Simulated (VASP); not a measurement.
Set up this calculation in VASP 6.6.1, as the native input.

```
Task                   : dielectric tensor
Functional             : r2SCAN
Potentials or basis    : VASP PAW PBE potentials, release 64 (B, P)
Cutoff                 : 520 eV
k mesh                 : 8 × 8 × 8
Occupations            : gaussian, width 0.01 eV
Spin                   : no spin polarisation
Dipole correction      : no
Further INCAR settings : ALGO = Normal; EDIFF = 1e-08
```

The structure of BP lies in POSCAR:

```
BP
1.0
    0.0179056203      2.2635381325      2.2635381325
    2.2635381325      0.0179056203      2.2635381325
    2.2635381325      2.2635381325      0.0179056203
B P
1 1
Direct
    0.0003197658      0.0003197658      0.0003197658
    0.2496802342      0.2496802342      0.2496802342
```

This cell differs from its parent crystal: epitaxial 111 strain -1.0%.

The input as run:

INCAR

```
SYSTEM = BP
PREC     = Accurate       ! precision mode
ENCUT    = 520            ! plane-wave cutoff, eV
EDIFF    = 1E-8           ! SCF threshold, eV
ISMEAR   = 0              ! smearing method
SIGMA    = 0.01           ! smearing width, eV
LREAL    = .FALSE.        ! projectors in reciprocal space
LASPH    = .TRUE.         ! aspherical terms in the spheres
NELM     = 100            ! most SCF steps
ALGO     = Normal         ! electronic algorithm
ISIF     = 2              ! what is computed and relaxed
LWAVE    = .FALSE.        ! write WAVECAR
LCHARG   = .FALSE.        ! write CHGCAR
METAGGA  = R2SCAN         ! meta-GGA
LMIXTAU  = .TRUE.       
LCALCEPS = .TRUE.
```

KPOINTS

```
Automatic mesh
0
G
  8 8 8
  0 0 0
```

Potentials or basis: VASP PAW PBE potentials, release 64 (B, P).

Command:

```console
$ cat potpaw_PBE.64/B/POTCAR potpaw_PBE.64/P/POTCAR > POTCAR
$ mpirun -np 1 vasp_std > vasp.out
```

It gave:

```yaml
Band_gap_on_the_k_mesh: 1.41 eV (least direct gap 3.49 eV)
Electronic_dielectric_tensor_diagonal: 8.63
Born_charges_mean_of_the_diagonal: B -0.50; P +0.50 e
```

Caveat: the cell differs from its parent crystal (epitaxial 111 strain -1.0%).

Wall time 6.2 min on 1 thread of Intel(R) Xeon(R) 6975P-C (Granite Rapids), with other jobs on the host, peak memory 0.24 GiB.

A closer look at the VASP input:

The output of the VASP run above holds a warning:

```
One or more components of EFIELD_PEAD are too large for comfort. In
all probability, you are too near to the onset of Zener tunneling.
Possible SOLUTIONS:
) Choose a smaller electric field.
) Use a less dense grid of k-points.
```

The finite field is too strong for this gap and k mesh. Near the onset of Zener tunnelling the polarised state is no longer stable, and the response needn't be linear. A weaker field also needs a tight EDIFF, as the signal shrinks with it.

So the calculation was run again with this line in the INCAR, all else as before:

```
EFIELD_PEAD = 0.002 0.002 0.002
```

The warning no longer appears.

|  | first run | second run |
| --- | --- | --- |
| electronic dielectric constant, mean of the diagonal | 8.63 | 8.53 |

With the change the dielectric constant falls by 0.10 (1.2 %). The weaker field's signal is nearer the noise of the electronic convergence, so the difference is a guide to the uncertainty rather than a correction.

Both runs used VASP 6.6.1, the later one in a build with local bug fixes that don't change this comparison. The second took 281 s on one core of an Intel Xeon 6975P-C, on a shared host.
